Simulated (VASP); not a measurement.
# GW on CsSnBr3, part 4 of 4

Aim: the quasiparticle gap of CsSnBr3, and what it costs to get it. The cell has space group Pm-3m, a computed entry that need not be the common form of this compound. The start is a computed cell from the Materials Project.

VASP 6.6.1, plane waves and PAW; the level of theory is named at each step.

So far, quasiparticle gap on the mesh (eV): step 3 (evGW0) 1.36. Also gap on the k-mesh (eV): step 2 (empty bands, functional PBE) 0.498; step 4 (orbitals for another starting point, PBE) 0.498; step 5 (another starting point, HSE06) 0.955.

## Step 7: G0W0

This step: G0W0 on HSE06; plane waves and PAW (Cs_sv_GW, Sn_d_GW, Br_GW) (VASP 6.6.1).

G0W0 keeps orbitals and screening fixed and shifts each of the lowest NBANDSGW levels once.

Input file INCAR:

```
SYSTEM = CsSnBr3
PREC = Accurate
ENCUT = 300
ISMEAR = 0
SIGMA = 0.01
LREAL = .FALSE.
LHFCALC = .TRUE.
AEXX = 0.25
GGA = PE
HFSCREEN = 0.2
LASPH = .TRUE.
NBANDS = 752
PRECFOCK = Fast
ALGO = EVGW0
NELMGW = 1
ENCUTGW = 140
NOMEGA = 48
NBANDSGW = 32
LWAVE = .FALSE.
LCHARG = .FALSE.
```

Input file POSCAR:

```
CsSnBr3
1.0
    5.8390056100      0.0000000000      0.0000000000
    0.0000000000      5.8390056100      0.0000000000
    0.0000000000      0.0000000000      5.8390056100
Cs Sn Br
1 1 3
Direct
    0.0000000000      0.0000000000      0.0000000000
    0.5000000000      0.5000000000      0.5000000000
    0.5000000000      0.0000000000      0.5000000000
    0.5000000000      0.5000000000      0.0000000000
    0.0000000000      0.5000000000      0.5000000000
```

Input file KPOINTS:

```
Automatic mesh
0
Gamma
4 4 4
0 0 0
```

PAW data sets: Cs_sv_GW, Sn_d_GW and Br_GW (PBE family, release 64).

The WAVECAR or CHGCAR of an earlier step is read.

Command:

```sh
$ mpirun -np 8 vasp_std
```

What it wrote:

```text
[banner, memory and clock lines left out]
running    8 mpi-ranks, on    1 nodes
 distrk:  each k-point on    8 cores,    1 groups
 distr:  one band on    1 cores,    8 groups

 POSCAR found type information on POSCAR CsSnBr
 POSCAR found :  3 types and       5 ions
 [... a notice as in an earlier step ...]

 [... a notice as in an earlier step ...]

 LDA part: xc-table for (Slater+PW92), standard interpolation
 found WAVECAR, reading the header
 POSCAR, INCAR and KPOINTS ok, starting setup
 FFT: planning ... GRIDC
 FFT: planning ... GRID_SOFT
 FFT: planning ... GRID
 reading WAVECAR
 the WAVECAR file was read successfully
 initial charge from wavefunction
 available memory per node:    125.13 GB, setting MAXMEM to    128133

 The Fermi energy was updated, please check that it is located mid-gap
 values below the HOMO (VB) or above the LUMO (CB) will cause erroneous energies
 E-fermi :   2.3685

 calculate exact exchange contribution
 the WAVEDER file was read successfully
energies w=
    0.000    0.000    0.406    0.000    0.810    0.000    1.211    0.000
    1.607    0.000    1.997    0.000    2.381    0.000    2.758    0.000
    3.127    0.000    3.490    0.000    3.847    0.000    4.197    0.000
    4.542    0.000    4.884    0.000    5.223    0.000    5.560    0.000
    5.896    0.000    6.234    0.000    6.574    0.000    6.919    0.000
    7.270    0.000    7.629    0.000    7.998    0.000    8.380    0.000
    8.777    0.000    9.193    0.000    9.632    0.000   10.099    0.000
   10.597    0.000   11.134    0.000   11.717    0.000   12.358    0.000
   13.065    0.000   13.857    0.000   14.752    0.000   15.775    0.000
   16.962    0.000   18.360    0.000   20.035    0.000   22.083    0.000
   24.649    0.000   27.959    0.000   32.394    0.000   38.634    0.000
   48.050    0.000   63.838    0.000   95.633    0.000  192.086    0.000
 responsefunction array rank=     768
 LDA part: xc-table for (Slater+PW92), standard interpolation

 min. memory requirement per mpi rank    995.5 MB, per node   7964.4 MB

 allocating   6 responsefunctions rank=   768
 shmem allocating  48 responsefunctions rank=   768
 response function shared by NCSHMEM nodes    1
 Doing            6  frequencies on each core in blocks of           48
NQ=   1    0.0000    0.0000    0.0000,
|.........|.........|.........|.........|.........|.........|.........|.........
 performed       2536000 updates of chi_q(r,r)
 total number of BLAS operations      11083.90 Gflops
NQ=   2    0.2500    0.0000    0.0000,
|.........|.........|.........|.........|.........|.........|.........|.........
 performed       6613000 updates of chi_q(r,r)
 total number of BLAS operations      29479.61 Gflops
NQ=   3    0.5000    0.0000    0.0000,
|.........|.........|.........|.........|.........|.........|.........|.........
 performed       9871000 updates of chi_q(r,r)
 total number of BLAS operations      44380.14 Gflops
NQ=   4    0.2500    0.2500    0.0000,
|.........|.........|.........|.........|.........|.........|.........|.........
 performed      14621000 updates of chi_q(r,r)
 total number of BLAS operations      66217.47 Gflops
NQ=   5    0.5000    0.2500    0.0000,
|.........|.........|.........|.........|.........|.........|.........|.........
 performed      19371000 updates of chi_q(r,r)
 total number of BLAS operations      87029.99 Gflops
NQ=   6    0.5000    0.5000    0.0000,
|.........|.........|.........|.........|.........|.........|.........|.........
 performed      22581000 updates of chi_q(r,r)
 total number of BLAS operations     102180.22 Gflops
NQ=   7    0.2500    0.2500    0.2500,
|.........|.........|.........|.........|.........|.........|.........|.........
 performed      26369000 updates of chi_q(r,r)
 total number of BLAS operations     119273.00 Gflops
NQ=   8    0.5000    0.2500    0.2500,
|.........|.........|.........|.........|.........|.........|.........|.........
 performed      30831000 updates of chi_q(r,r)
 total number of BLAS operations     139245.42 Gflops
NQ=   9    0.5000    0.5000    0.2500,
|.........|.........|.........|.........|.........|.........|.........|.........
 performed      34811000 updates of chi_q(r,r)
 total number of BLAS operations     156684.50 Gflops
NQ=  10    0.5000    0.5000    0.5000,
|.........|.........|.........|.........|.........|.........|.........|.........
 performed      37347000 updates of chi_q(r,r)
 total number of BLAS operations     167205.79 Gflops
 resolving degeneracies of screened two electron integrals

 calculate QP shifts <psi_nk| G(iteration)W_0 |psi_nk>: iteration 1
 entering main loop
```

Run time: 15 min. Hardware: 8 MPI ranks of Intel Xeon 6975P-C (Granite Rapids), shared host; peak memory 8.9 GiB.

OUTCAR, selected parts (step 7):

```text
   NELECT =      44.0000    total number of electrons

 E-fermi :   2.3685

 QP shifts <psi_nk| G(iteration)W_0 |psi_nk>: iteration 1
 for sc-GW calculations column KS-energies equals QP-energies in previous step
 and V_xc(KS)=  KS-energies - (<T + V_ion + V_H > + <T+V_H+V_ion>^1  + <V_x>^1)
 k-point   1 :       0.0000    0.0000    0.0000
  band No.  KS-energies  QP-energies   sigma(KS)   V_xc(KS)     V^pw_x(r,r')   Z            occupation Imag(sigma)
    ...
     19      -1.7363      -2.4047     -14.1052     -13.2051     -16.2774       0.7426       2.0000       0.1590
     20      -1.5710      -2.1872     -14.2943     -13.4653     -16.3813       0.7434       2.0000       0.1576
     21      -1.5710      -2.1872     -14.2943     -13.4653     -16.3813       0.7434       2.0000       0.1576
     22      -1.5710      -2.1872     -14.2943     -13.4653     -16.3813       0.7434       2.0000       0.1576
     23       4.7026       4.7560      -5.7429      -5.8078      -2.5359       0.8231       0.0000      -0.1189
     24       5.7587       5.9215      -5.7178      -5.9160      -2.5865       0.8215       0.0000      -0.1206
     25       5.7587       5.9215      -5.7178      -5.9160      -2.5865       0.8215       0.0000      -0.1206
     26       6.4367       6.6491      -6.6027      -6.8654      -3.2181       0.8085       0.0000      -0.1296
    ...

 k-point   2 :       0.2500    0.0000    0.0000
  band No.  KS-energies  QP-energies   sigma(KS)   V_xc(KS)     V^pw_x(r,r')   Z            occupation Imag(sigma)
    ...
     19      -1.8022      -2.4743     -13.9641     -13.0584     -16.1368       0.7421       2.0000       0.1593
     20      -1.6450      -2.2732     -14.2023     -13.3569     -16.3121       0.7430       2.0000       0.1585
     21      -1.6450      -2.2732     -14.2023     -13.3569     -16.3121       0.7430       2.0000       0.1585
     22      -1.3560      -1.9076     -13.9993     -13.2627     -15.6869       0.7490       2.0000       0.1577
     23       5.2884       5.3736      -6.4348      -6.5395      -3.1433       0.8139       0.0000      -0.1196
     24       5.7502       5.8622      -9.9973     -10.1444      -6.0730       0.7617       0.0000      -0.1541
     25       6.1611       6.3292      -5.9043      -6.1098      -2.7056       0.8183       0.0000      -0.1224
     26       6.2337       6.4386      -6.0094      -6.2600      -2.8328       0.8175       0.0000      -0.1200
    ...

[... 8 parts as in an earlier step ...]

[... 8 further parts left out ...]
```

Numbers from this step:

- quasiparticle gap on the mesh: 1.530 eV
- smallest direct quasiparticle gap on the mesh: 1.530 eV
- gap of the starting orbitals on the mesh: 0.9554 eV

GW takes the gap from 0.955 to 1.530 eV. That is +312 meV against the one-shot pass on PBE. Spin-orbit coupling is left out. The value holds for 752 bands, ENCUTGW = 140 eV and this mesh, and isn't shown to be converged in them.

## Step 8: Summary

This step: GW series: evGW0 on PBE, G0W0 on HSE06; plane waves and PAW (VASP 6.6.1).

This step runs nothing: it gathers the runs above.

Cost is wall time times ranks on a shared host, with the step that makes the empty bands. GW runs:

| level | bands | ENCUTGW (eV) | NOMEGA | k mesh | starting gap (eV) | quasiparticle gap (eV) | direct gap (eV) | cost (core minutes) |
| --- | --- | --- | --- | --- | --- | --- | --- | --- |
| evGW0 on PBE | 752 | 140 | 48 | 4x4x4 | 0.4975 | 1.36 | 1.36 | 445.9 |
| G0W0 on HSE06 | 752 | 140 | 48 | 4x4x4 | 0.9554 | 1.53 | 1.53 | 275.9 |

## Step 9: Results

```json
{
  "evGW0 on PBE, 752 bands, ENCUTGW 140 eV, NOMEGA 48, mesh 4×4×4": "0.498 → 1.360 eV",
  "G0W0 on HSE06, 752 bands, ENCUTGW 140 eV, NOMEGA 48, mesh 4×4×4": "0.955 → 1.530 eV"
}
```

What this shows: evGW0 gives a quasiparticle gap of 1.360 eV on the mesh, 0.86 eV over the PBE gap on the same mesh. Over the final values of the levels run here the gap spans 1.36 to 1.53 eV. In evGW0 the first pass, which is the one-shot result, gives 1.218 eV and pass 4 gives 1.360 eV; the last pass changed the gap by +4 meV, so the loop is converged. One-shot gaps: 1.218 eV from PBE and 1.530 eV from HSE06. The starting gaps span 0.46 eV and the one-shot gaps 0.31 eV. Bands, response cutoff and mesh weren't tested for convergence, and band edges off the mesh aren't seen. In Sn_d_GW the d shell is in the valence without all the semicore s and p states of the same shell; those stay frozen in the core, and how far that moves the GW gap wasn't tested here. Spin-orbit coupling is left out; with Cs, Sn and Br in the cell it can split or shift band edges, by an amount that depends on which atoms form them and isn't tested here. VASP warned that the automatic setting of its frequency mesh failed, and advised more k points, in evGW0 on PBE (1 of 2 runs). Those values are in doubt. Not tabulated here, as repeats of values shown or as unfit to read for their mesh, reference level or band range: eps2 curves (empty bands); eps1 curves and static values (empty bands); gaps (empty bands).

## A fault in the set-up: too few frequencies

The main run discussed here is shown in an earlier part, not in this one.

Before these numbers are used, one warning in the log of the run of evGW0 on PBE for CsSnBr3 with 752 bands and a gap of 1.360 eV needs an answer:

```text
 -----------------------------------------------------------------------------
|                                                                             |
|           W    W    AA    RRRRR   N    N  II  N    N   GGGG   !!!           |
|           W    W   A  A   R    R  NN   N  II  NN   N  G    G  !!!           |
|           W    W  A    A  R    R  N N  N  II  N N  N  G       !!!           |
|           W WW W  AAAAAA  RRRRR   N  N N  II  N  N N  G  GGG   !            |
|           WW  WW  A    A  R   R   N   NN  II  N   NN  G    G                |
|           W    W  A    A  R    R  N    N  II  N    N   GGGG   !!!           |
|                                                                             |
|     Automatic setting of frequency mesh for GW failed. Frequency mesh       |
|     properly not suitable for determining QP energies. Consider             |
|     increasing number of kpoints.                                           |
|                                                                             |
 -----------------------------------------------------------------------------
```

The input set NOMEGA = 48 and nothing else about the grid, which reaches 182 eV with a spacing of 0.54 eV near 10 eV. Its first step, 0.34 eV, is too large beside a starting gap of 0.50 eV. The warning suggests more k points, but the grid itself can be refined on the same mesh. Unless CSHIFT is set, fewer frequencies also mean a wider broadening of the response, and a wide broadening shifts the quasiparticle levels.

The cure is more frequencies, with the end of the grid's dense part (OMEGAMAX) set by hand. CSHIFT is fixed as well, or the broadening would change with every grid. After a fresh ground state and empty bands, the GW step runs with these changes:

```diff
-NOMEGA = 48
+NOMEGA = 384
+MAXMEM = 1400
+OMEGAMAX = 30
+CSHIFT = 0.2
```

MAXMEM only caps each rank's memory. The series that tests it:

| run | NOMEGA | OMEGAMAX (eV) | CSHIFT (eV) | spacing near 10 eV (eV) | grid warning | gap (eV) | wall time |
| --- | --- | --- | --- | --- | --- | --- | --- |
| first run | 48 | default | default | 0.54 | yes | 1.360 | 55 min |
| the same again | 48 | default | default | 0.54 | yes | 1.360 | 62 min |
| test | 192 | 30 | 0.4 | 0.17 | no | 1.335 | 82 min |
| test | 192 | 30 | 0.2 | 0.17 | no | 1.278 | 70 min |
| rerun | 384 | 30 | 0.2 | 0.15 | no | 1.276 | 84 min |
| test | 384 | 30 | 0.1 | 0.15 | no | 1.251 | 1.6 h |

Doubling the grid from 192 to 384 points moves the gap by 2 meV, and the warning is gone. By the logs the larger grid is hardly any finer near 10 eV, so it doesn't test the spacing there. Halving the broadening from 0.4 to 0.2 eV moves it by 58 meV, and halving it again by 25 meV. Apart from that spacing, the frequency integration is now good to about 0.06 eV. Differences are taken before rounding. The first run was on 8 MPI ranks of Intel Xeon 6975P-C (Granite Rapids), shared host. The new runs used another build of VASP 6.6.1, on 16 MPI ranks of AMD EPYC (Zen 4) in a virtual machine, shared host.

Both GW runs, repeated in this way:

| run | first gap (eV) | rerun (eV) | change (eV) | NOMEGA | last doubling (eV) | wall time, on various hosts |
| --- | --- | --- | --- | --- | --- | --- |
| evGW0 on PBE | 1.360 | 1.276 | -0.085 | 48 → 384 | -0.002 | 55 min (8 ranks) → 84 min (16 ranks) |
| G0W0 on HSE06 (step 7) | 1.530 | 1.458 | -0.071 | 48 → 384 | 0.000 | 15 min (8 ranks) → 22 min (16 ranks) |

The coarse grids put every gap too high, by 0.07 to 0.08 eV. The reruns' values replace them. Differences between these gaps change by up to 0.013 eV. Any other number above that rests on the quasiparticle levels is still that of the coarse grid. Convergence in the bands, the response cutoff and the k mesh is a separate matter, which this test doesn't settle.

[Lines on the potential files, build, host, timing and source positions are cut from VASP's logs without a mark.]

[Logs are printed without paths, hosts, clocks, repeated set-up lines and the standing remarks that a program may print on its own settings, such as how far it seeks lower states.]

[Hosts, paths, dates, database ids (printed as entryN), source tags and the programs' standing remarks are cut or masked in the printed files.]

[Pressures printed for these runs are not shown converged in the cutoff: they can be off by several GPa and have the wrong sign.]

[In band tables of VASP the shares of atoms and orbitals are scaled to a sum of 1 inside the atoms' spheres.]
